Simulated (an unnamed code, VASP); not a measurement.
# ZnS2: VASP beside the unnamed code

Wanted: the spread between two codes on one cell, functional and k mesh. The cell is taken from a series of runs on this material, whose earlier steps may have relaxed, scaled, displaced or heated it; both programs get it as it stands.

Program: the unnamed code. Level of theory: plane waves, with VASP 6.6.1 beside it; G0W0 gap at HSE06. Results are calculated unless marked as measured.

## Step 1: Starting point

The structure is cubic, space group Pa-3 (No. 205). Conventional cell: a = 5.945 Å, b = 5.945 Å, c = 5.945 Å, α = 90.00°, β = 90.00°, γ = 90.00°. Zn has 6 S at 2.52 Å nearest. S has 1 S at 2.06 Å and 3 Zn at 2.52 Å nearest. Farther neighbours and most contacts between anions are not listed.

## Step 2: VASP: G0W0 gap, HSE06

Quasiparticle shifts depend on high empty states and on the cores, so they are the hardest test of two PAW sets.

Lines of VASP's logs that name or quote its potential files are left out.

The run reads the wave functions of an earlier VASP run, which isn't shown here.

Input file INCAR:

```
SYSTEM = ZnS2
PREC = Accurate
ENCUT = 430
ISMEAR = 0
SIGMA = 0.01
LREAL = .FALSE.
LHFCALC = .TRUE.
AEXX = 0.25
GGA = PE
HFSCREEN = 0.2
LASPH = .TRUE.
NBANDS = 512
PRECFOCK = Fast
ALGO = EVGW0
NELMGW = 1
ENCUTGW = 96
NOMEGA = 64
NBANDSGW = 72
LWAVE = .FALSE.
LCHARG = .FALSE.
```

Input file POSCAR:

```
ZnS2
1.0
    5.9454304600      0.0000000000      0.0000000000
    0.0000000000      5.9454304600      0.0000000000
    0.0000000000      0.0000000000      5.9454304600
Zn S
4 8
Direct
    0.5000000000      0.5000000000      0.0000000000
    0.5000000000      0.0000000000      0.5000000000
    0.0000000000      0.5000000000      0.5000000000
    0.0000000000      0.0000000000      0.0000000000
    0.1002463900      0.8997536100      0.3997536100
    0.8997536100      0.3997536100      0.1002463900
    0.3997536100      0.1002463900      0.8997536100
    0.6002463900      0.6002463900      0.6002463900
    0.8997536100      0.1002463900      0.6002463900
    0.1002463900      0.6002463900      0.8997536100
    0.6002463900      0.8997536100      0.1002463900
    0.3997536100      0.3997536100      0.3997536100
```

Input file KPOINTS:

```
Automatic mesh
0
Gamma
2 2 2
0 0 0
```

Potentials, in the order of the species: Zn_sv_GW and S_GW (PBE family, release 64).

On the command line:

```console
$ export OMP_NUM_THREADS=4
$ mpirun -np 1 vasp_std
```

Numbers of over 12 decimals in the logs are rounded to 6 here.

The log of the run:

```text
[banner, memory and clock lines left out]
running    1 mpi-ranks, on    1 nodes
 distrk:  each k-point on    1 cores,    1 groups
 distr:  one band on    1 cores,    1 groups
 Offloading initialized ...    1 GPUs detected
 POSCAR found type information on POSCAR ZnS
 POSCAR found :  2 types and      12 ions
|                                                                             |
|           W    W    AA    RRRRR   N    N  II  N    N   GGGG   !!!           |
|           W    W   A  A   R    R  NN   N  II  NN   N  G    G  !!!           |
|           W    W  A    A  R    R  N N  N  II  N N  N  G       !!!           |
|           W WW W  AAAAAA  RRRRR   N  N N  II  N  N N  G  GGG   !            |
|           WW  WW  A    A  R   R   N   NN  II  N   NN  G    G                |
|           W    W  A    A  R    R  N    N  II  N    N   GGGG   !!!           |
|                                                                             |
|     The default for ENCUTGWSOFT is different in this version of VASP.       |
|     please manually set ENCUTGWSOFT =96 in the INCAR file.                  |
|                                                                             |

 LDA part: xc-table for (Slater+PW92), standard interpolation
 found WAVECAR, reading the header
 POSCAR, INCAR and KPOINTS ok, starting setup
 FFT: planning ... GRIDC
 FFT: planning ... GRID_SOFT
 FFT: planning ... GRID
 reading WAVECAR
 the WAVECAR file was read successfully
 initial charge from wavefunction

 The Fermi energy was updated, please check that it is located mid-gap
 values below the HOMO (VB) or above the LUMO (CB) will cause erroneous energies
 E-fermi :   6.5859

 calculate exact exchange contribution
 the WAVEDER file was read successfully
|                                                                             |
|           W    W    AA    RRRRR   N    N  II  N    N   GGGG   !!!           |
|           W    W   A  A   R    R  NN   N  II  NN   N  G    G  !!!           |
|           W    W  A    A  R    R  N N  N  II  N N  N  G       !!!           |
|           W WW W  AAAAAA  RRRRR   N  N N  II  N  N N  G  GGG   !            |
|           WW  WW  A    A  R   R   N   NN  II  N   NN  G    G                |
|           W    W  A    A  R    R  N    N  II  N    N   GGGG   !!!           |
|                                                                             |
|     Automatic setting of frequency mesh for GW failed. Frequency mesh       |
|     properly not suitable for determining QP energies. Consider             |
|     increasing number of kpoints.                                           |
|                                                                             |

energies w=
    0.000    0.000    1.395    0.000    2.786    0.000    4.172    0.000
    5.550    0.000    6.916    0.000    8.271    0.000    9.610    0.000
   10.934    0.000   12.242    0.000   13.533    0.000   14.806    0.000
   16.062    0.000   17.303    0.000   18.528    0.000   19.738    0.000
   20.935    0.000   22.121    0.000   23.297    0.000   24.465    0.000
   25.627    0.000   26.784    0.000   27.940    0.000   29.097    0.000
   30.256    0.000   31.421    0.000   32.594    0.000   33.778    0.000
   34.976    0.000   36.192    0.000   37.429    0.000   38.690    0.000
   39.981    0.000   41.304    0.000   42.666    0.000   44.072    0.000
   45.527    0.000   47.039    0.000   48.614    0.000   50.262    0.000
   51.992    0.000   53.816    0.000   55.744    0.000   57.794    0.000
   59.980    0.000   62.324    0.000   64.849    0.000   67.582    0.000
   70.558    0.000   73.815    0.000   77.405    0.000   81.386    0.000
   85.835    0.000   90.845    0.000   96.538    0.000  103.070    0.000
  110.650    0.000  119.554    0.000  130.169    0.000  143.040    0.000
  158.968    0.000  179.181    0.000  205.650    0.000  241.773    0.000
 responsefunction array rank=     468
 LDA part: xc-table for (Slater+PW92), standard interpolation

 allocating  64 responsefunctions rank=   468
 shmem allocating  64 responsefunctions rank=   468
 response function shared by NCSHMEM nodes    1
 Doing            64  frequencies on each core in blocks of            64
NQ=   1    0.0000    0.0000    0.0000,
|.........|.........|.........|.........|.........|.........|.........|.........
 performed        753000 updates of chi_q(r,r)
 total number of BLAS operations       1281.36 Gflops
NQ=   2    0.5000    0.0000    0.0000,
|.........|.........|.........|.........|.........|.........|.........|.........
 performed       1801000 updates of chi_q(r,r)
 total number of BLAS operations       3102.99 Gflops
NQ=   3    0.5000    0.5000    0.0000,
|.........|.........|.........|.........|.........|.........|.........|.........
 performed       2849000 updates of chi_q(r,r)
 total number of BLAS operations       4940.30 Gflops
NQ=   4    0.5000    0.5000    0.5000,
|.........|.........|.........|.........|.........|.........|.........|.........
 performed       3602000 updates of chi_q(r,r)
 total number of BLAS operations       6065.51 Gflops
 resolving degeneracies of screened two electron integrals

 calculate QP shifts <psi_nk| G(iteration)W_0 |psi_nk>: iteration 1
 entering main loop
```

Hardware: 1 × NVIDIA H100 80GB HBM3 (shared with other runs) with 1 MPI rank × 4 threads of AMD EPYC 7R13 (Zen 3), shared host.

Parts of OUTCAR (step 2):

```text
ion  position               nearest neighbor table
   1  0.500  0.500  0.000-   8 2.52  12 2.52   6 2.52  10 2.52  11 2.52   7 2.52
   2  0.500  0.000  0.500-   7 2.52  11 2.52   8 2.52   9 2.52   5 2.52  12 2.52
   3  0.000  0.500  0.500-   6 2.52  10 2.52   8 2.52   9 2.52   5 2.52  12 2.52
   4  0.000  0.000  0.000-   5 2.52   9 2.52   7 2.52   6 2.52  10 2.52  11 2.52
   5  0.100  0.900  0.400-   9 2.06   4 2.52   2 2.52   3 2.52
   6  0.900  0.400  0.100-  10 2.06   3 2.52   4 2.52   1 2.52
   7  0.400  0.100  0.900-  11 2.06   2 2.52   4 2.52   1 2.52
   8  0.600  0.600  0.600-  12 2.06   1 2.52   3 2.52   2 2.52
   9  0.900  0.100  0.600-   5 2.06   4 2.52   2 2.52   3 2.52
  10  0.100  0.600  0.900-   6 2.06   3 2.52   4 2.52   1 2.52
  11  0.600  0.900  0.100-   7 2.06   2 2.52   4 2.52   1 2.52
  12  0.400  0.400  0.400-   8 2.06   1 2.52   3 2.52   2 2.52

  LATTYP: Found a simple cubic cell.
 ALAT       =     5.9454304600

 Subroutine GETGRP returns: Found 24 space group operations
 (whereof  6 operations were pure point group operations)

The static configuration has the point symmetry S_6 .
 The point group associated with its full space group is T_h .

 Found      4 irreducible k-points:

   k-points           NKPTS =      4   k-points in BZ     NKDIM =      8   number of bands    NBANDS=    512

   dimension x,y,z NGX =    40 NGY =   40 NGZ =   40
   dimension x,y,z NGXF=    80 NGYF=   80 NGZF=   80

   ENCUT  =  430.0 eV  31.60 Ry    5.62 a.u.  10.05 10.05 10.05*2*pi/ulx,y,z

   NELECT =     128.0000    total number of electrons

  energy-cutoff  :      430.00
  volume of cell :      210.16
      direct lattice vectors                 reciprocal lattice vectors
     5.945430460  0.000000000  0.000000000     0.168196400  0.000000000  0.000000000
     0.000000000  5.945430460  0.000000000     0.000000000  0.168196400  0.000000000
     0.000000000  0.000000000  5.945430460     0.000000000  0.000000000  0.168196400

 k-points in reciprocal lattice and weights: Automatic mesh
   0.00000000  0.00000000  0.00000000       0.125
   0.50000000  0.00000000  0.00000000       0.375
   0.50000000  0.50000000  0.00000000       0.375
   0.50000000  0.50000000  0.50000000       0.125

 E-fermi :   6.5859

 QP shifts <psi_nk| G(iteration)W_0 |psi_nk>: iteration 1
 for sc-GW calculations column KS-energies equals QP-energies in previous step
 and V_xc(KS)=  KS-energies - (<T + V_ion + V_H > + <T+V_H+V_ion>^1  + <V_x>^1)
 k-point   1 :       0.0000    0.0000    0.0000
  band No.  KS-energies  QP-energies   sigma(KS)   V_xc(KS)     V^pw_x(r,r')   Z            occupation Imag(sigma)
    ...
     61       4.3801       4.1934     -15.7125     -15.4800     -17.8642       0.8030       2.0000       0.3533
     62       4.3801       4.1934     -15.7125     -15.4800     -17.8642       0.8030       2.0000       0.3533
     63       5.1214       4.9708     -16.1231     -15.9363     -18.2323       0.8060       2.0000       0.3368
     64       5.1214       4.9708     -16.1231     -15.9363     -18.2323       0.8060       2.0000       0.3368
     65       8.0505       8.5355     -10.4618     -11.0610      -6.6148       0.8096       0.0000      -0.4132
     66       8.8095       9.2920     -11.7262     -12.3192      -7.6482       0.8136       0.0000      -0.4035
     67       9.3063       9.8795     -11.6055     -12.3216      -7.4594       0.8005       0.0000      -0.4844
     68       9.3063       9.8795     -11.6055     -12.3216      -7.4594       0.8005       0.0000      -0.4844
    ...

 k-point   2 :       0.5000    0.0000    0.0000
  band No.  KS-energies  QP-energies   sigma(KS)   V_xc(KS)     V^pw_x(r,r')   Z            occupation Imag(sigma)
    ...
     61       3.2467       3.0709     -15.2917     -15.0723     -17.6010       0.8013       2.0000       0.3994
     62       3.2467       3.0709     -15.2917     -15.0723     -17.6010       0.8013       2.0000       0.3994
     63       4.9173       4.7668     -15.7831     -15.5963     -17.8465       0.8057       2.0000       0.3367
     64       4.9173       4.7668     -15.7831     -15.5963     -17.8465       0.8057       2.0000       0.3367
     65       8.2424       8.7202     -11.2060     -11.7956      -7.3713       0.8103       0.0000      -0.4051
     66       8.2424       8.7202     -11.2060     -11.7956      -7.3713       0.8103       0.0000      -0.4051
     67       8.2786       8.7483     -11.0861     -11.6661      -7.2773       0.8098       0.0000      -0.4049
     68       8.2786       8.7483     -11.0861     -11.6661      -7.2773       0.8098       0.0000      -0.4049
    ...

 k-point   3 :       0.5000    0.5000    0.0000
  band No.  KS-energies  QP-energies   sigma(KS)   V_xc(KS)     V^pw_x(r,r')   Z            occupation Imag(sigma)
    ...
     61       3.4144       3.2334     -15.2645     -15.0389     -17.5204       0.8024       2.0000       0.3906
     62       3.4144       3.2334     -15.2645     -15.0389     -17.5204       0.8024       2.0000       0.3906
     63       3.4144       3.2334     -15.2645     -15.0389     -17.5204       0.8024       2.0000       0.3906
     64       3.4144       3.2334     -15.2645     -15.0389     -17.5204       0.8024       2.0000       0.3906
     65       8.1019       8.5634     -11.0549     -11.6216      -7.2648       0.8144       0.0000      -0.3911
     66       8.1019       8.5634     -11.0549     -11.6216      -7.2648       0.8144       0.0000      -0.3911
     67       8.1019       8.5634     -11.0549     -11.6216      -7.2648       0.8144       0.0000      -0.3911
     68       8.1019       8.5634     -11.0549     -11.6216      -7.2648       0.8144       0.0000      -0.3911
    ...

 k-point   4 :       0.5000    0.5000    0.5000
  band No.  KS-energies  QP-energies   sigma(KS)   V_xc(KS)     V^pw_x(r,r')   Z            occupation Imag(sigma)
    ...
     61       2.7133       2.4919     -13.6868     -13.4109     -15.8976       0.8023       2.0000       0.4276
     62       2.7133       2.4919     -13.6868     -13.4109     -15.8976       0.8023       2.0000       0.4276
     63       2.7133       2.4919     -13.6868     -13.4109     -15.8976       0.8023       2.0000       0.4276
     64       2.7133       2.4919     -13.6868     -13.4109     -15.8976       0.8023       2.0000       0.4276
     65       8.3148       8.7744     -11.1400     -11.7044      -7.3513       0.8143       0.0000      -0.3888
     66       8.3148       8.7744     -11.1400     -11.7044      -7.3513       0.8143       0.0000      -0.3888
     67       8.3148       8.7744     -11.1400     -11.7044      -7.3513       0.8143       0.0000      -0.3888
     68       8.3148       8.7744     -11.1400     -11.7044      -7.3513       0.8143       0.0000      -0.3888
    ...
```

## Going back to the frequency grid

Before these numbers are used, one warning in the log of VASP's run of step 2 needs an answer:

```text
 -----------------------------------------------------------------------------
|                                                                             |
|           W    W    AA    RRRRR   N    N  II  N    N   GGGG   !!!           |
|           W    W   A  A   R    R  NN   N  II  NN   N  G    G  !!!           |
|           W    W  A    A  R    R  N N  N  II  N N  N  G       !!!           |
|           W WW W  AAAAAA  RRRRR   N  N N  II  N  N N  G  GGG   !            |
|           WW  WW  A    A  R   R   N   NN  II  N   NN  G    G                |
|           W    W  A    A  R    R  N    N  II  N    N   GGGG   !!!           |
|                                                                             |
|     Automatic setting of frequency mesh for GW failed. Frequency mesh       |
|     properly not suitable for determining QP energies. Consider             |
|     increasing number of kpoints.                                           |
|                                                                             |
 -----------------------------------------------------------------------------
```

NOMEGA = 64 has to cover frequencies up to 242 eV, and near 10 eV its points are 1.32 eV apart. Its first step, 1.40 eV, is too large beside a starting gap of 2.93 eV. The warning suggests more k points, but the grid itself can be refined on the same mesh. A coarse grid also brings a wide broadening, because the default CSHIFT goes as OMEGAMAX/NOMEGA, and that shifts the quasiparticle levels.

The cure is more frequencies, with the end of the grid's dense part (OMEGAMAX) set by hand. CSHIFT is fixed as well, or the broadening would change with every grid. After a fresh ground state and empty bands, the GW step runs with these changes:

```diff
-NOMEGA = 64
+NOMEGA = 384
+MAXMEM = 1400
+OMEGAMAX = 30
+CSHIFT = 0.2
```

MAXMEM only caps each rank's memory. Started by `mpirun -np 32 vasp_std`, it gives these band edges in OUTCAR:

```text
 k-point   1 :       0.0000    0.0000    0.0000
  band No.  KS-energies  QP-energies   sigma(KS)   V_xc(KS)     V^pw_x(r,r')   Z            occupation Imag(sigma)
    ...
     64       5.1214       5.0706     -16.0004     -15.9363     -18.2323       0.7904       2.0000       0.0270
     65       8.0505       8.3517     -10.6803     -11.0610      -6.6148       0.7911       0.0000      -0.0400
```

All runs of the test:

| run | NOMEGA | OMEGAMAX (eV) | CSHIFT (eV) | spacing near 10 eV (eV) | grid warning | gap (eV) |
| --- | --- | --- | --- | --- | --- | --- |
| first run | 64 | default | default | 1.32 | yes | 3.565 |
| the same again | 64 | default | default | 1.32 | yes | 3.565 |
| test | 192 | 30 | 0.4 | 0.30 | no | 3.291 |
| test | 192 | 30 | 0.2 | 0.30 | no | 3.282 |
| rerun | 384 | 30 | 0.2 | 0.15 | no | 3.281 |

Doubling the grid from 192 to 384 points moves the gap by 1 meV, and the warning is gone. Halving the broadening from 0.4 to 0.2 eV moves it by 9 meV. So the frequency integration is now good to about 0.02 eV. The first run was on 1 × NVIDIA H100 80GB HBM3 (shared with other runs) with 1 MPI rank × 4 threads of AMD EPYC 7R13 (Zen 3), shared host. The new runs used another build of VASP 6.6.1, on 32 MPI ranks of AMD EPYC (Zen 4) in a virtual machine, shared host.

The quasiparticle gap on this mesh is 3.28 eV, not 3.56 eV: the first grid put it 0.28 eV (9 %) too high. Anything else that rests on VASP's first quasiparticle levels still carries the first grid's error. The reruns keep the bands, response cutoff and k mesh of the first, so they say nothing about convergence in those.

(Part 1 of 2 ends here.)

[Lines on the potential files, build, host, timing and source positions are cut from VASP's logs without a mark.]

[Logs are printed without paths, hosts, clocks, repeated set-up lines and the standing remarks that a program may print on its own settings, such as how far it seeks lower states.]

[Hosts, paths, dates, database ids (printed as entryN), source tags and the programs' standing remarks are cut or masked in the printed files.]
